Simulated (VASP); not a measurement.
Here is a VASP 6.6.1 calculation.

The input INCAR:

```
  PREC = Accurate
  ENCUT = 520
  EDIFF = 1E-7
  ISMEAR = -1
  SIGMA = 0.36
  LREAL = Auto
  LASPH = True
  NELM = 100
  ALGO = Normal
  ISIF = 2
  LWAVE = False
  LCHARG = True
  GGA = PE
  LELF = True
  LVHAR = True
  NBANDS = 78
```

KPOINTS

```
regular mesh
0
Gamma
  2 2 2
```

POSCAR

```
Fe
1.0
    6.0137380000      0.0000000000      0.0000000000
    0.0000000000      6.0137380000      0.0000000000
    0.0000000000      0.0000000000      6.0137380000
Fe
16
Direct
   -0.0305134677      0.0591312758      0.0088796685
    0.5831813757      0.0096279552      0.0237290018
   -0.0686262022      0.4645197380      0.0862192533
    0.0020120597     -0.0147329332      0.4980263523
    0.2471840310      0.1673335287      0.2667226274
    0.5436718394      0.4839253057     -0.0041405196
    0.5706434168     -0.0249927749      0.5337778267
    0.7171246902      0.2823202474      0.3039207894
   -0.0490543486      0.5090677379      0.4724515767
    0.2378221333      0.8091473223      0.1659866127
    0.2618837069      0.4336071841      0.8651524227
    0.5222375833      0.5956694489      0.4822458178
    0.7683241272      0.8189581921      0.2646440533
    0.6740566350      0.3209983541      0.6460707134
    0.2372401325      0.7908724989      0.7470894143
    0.8057052037      0.7021755853      0.7995027386
```

Potentials or basis: VASP PAW PBE potentials, release 64 (Fe).

Command:

```sh
$ cat potpaw_PBE.64/Fe/POTCAR > POTCAR
$ mpirun -np 1 vasp_std > vasp.out
```

Task: What does it give for the pressure?

Result: -13.1 GPa.

Task: What does it give for the largest force?

Result: 3.846 eV/Å.

Stress tensor (GPa, compression positive):
```
-13.45   2.05   0.57
  2.05 -13.19  -1.29
  0.57  -1.29 -12.51
```

Caveat: the k points lie up to 0.52 Å⁻¹ apart; the highest band isn't always empty, so the run may have too few bands; atoms lie so close that the PAW spheres overlap strongly, which falsifies energies and pressures; so wide a smearing shifts energies and pressures; the run has no spin polarisation; forces of over 1 eV/Å act on the atoms, so gaps and moduli don't describe the material at rest. Spin polarisation is off, so any magnetic state and its effect on volume and gap are missing.

Run time: the PBE single point behind this (16 atoms in its input) took 27 min of wall time on one MPI rank of AMD EPYC 7R43 (Zen 3). The host was shared, so the time is rough.

A closer look at the VASP input:

The output of the VASP run above holds a warning:

```
Your highest band is occupied at some k-points! Unless you are
performing a calculation for an insulator or semiconductor, without
unoccupied bands, you have included TOO FEW BANDS!! Please increase
the parameter NBANDS in file INCAR to ensure that the highest band
is unoccupied at all k-points. It is always recommended to include
a few unoccupied bands to accelerate the convergence of
molecular-dynamics runs (even for insulators or semiconductors),
since the presence of unoccupied bands improves wavefunction
prediction and helps to suppress 'band-crossings'.
```

With 78 bands the highest one wasn't always empty. A run without an empty band can't tell whether further states should be occupied, and if they should, its results are off.

The run was repeated with this line in the INCAR, and nothing else changed:

```
NBANDS = 110
```

The warning no longer appears.

|  | first run | second run |
| --- | --- | --- |
| energy per atom, σ → 0 (eV) | -7.3078 | -7.2845 |
| pressure (GPa) | -13.05 | -11.72 |
| largest force on an atom (eV/Å) | 3.846 | 3.903 |

With the change the energy per atom rises by 0.0233 eV and the pressure rises by 1.33 GPa. As far as this setting goes, the second run's values are the better ones. The other settings and the input cell are as before, and weren't tested.

Both runs used VASP 6.6.1, the later one in a build with local bug fixes that don't change this comparison. The second took 11 min on one core of an Intel Xeon Platinum 8375C, on a shared host.
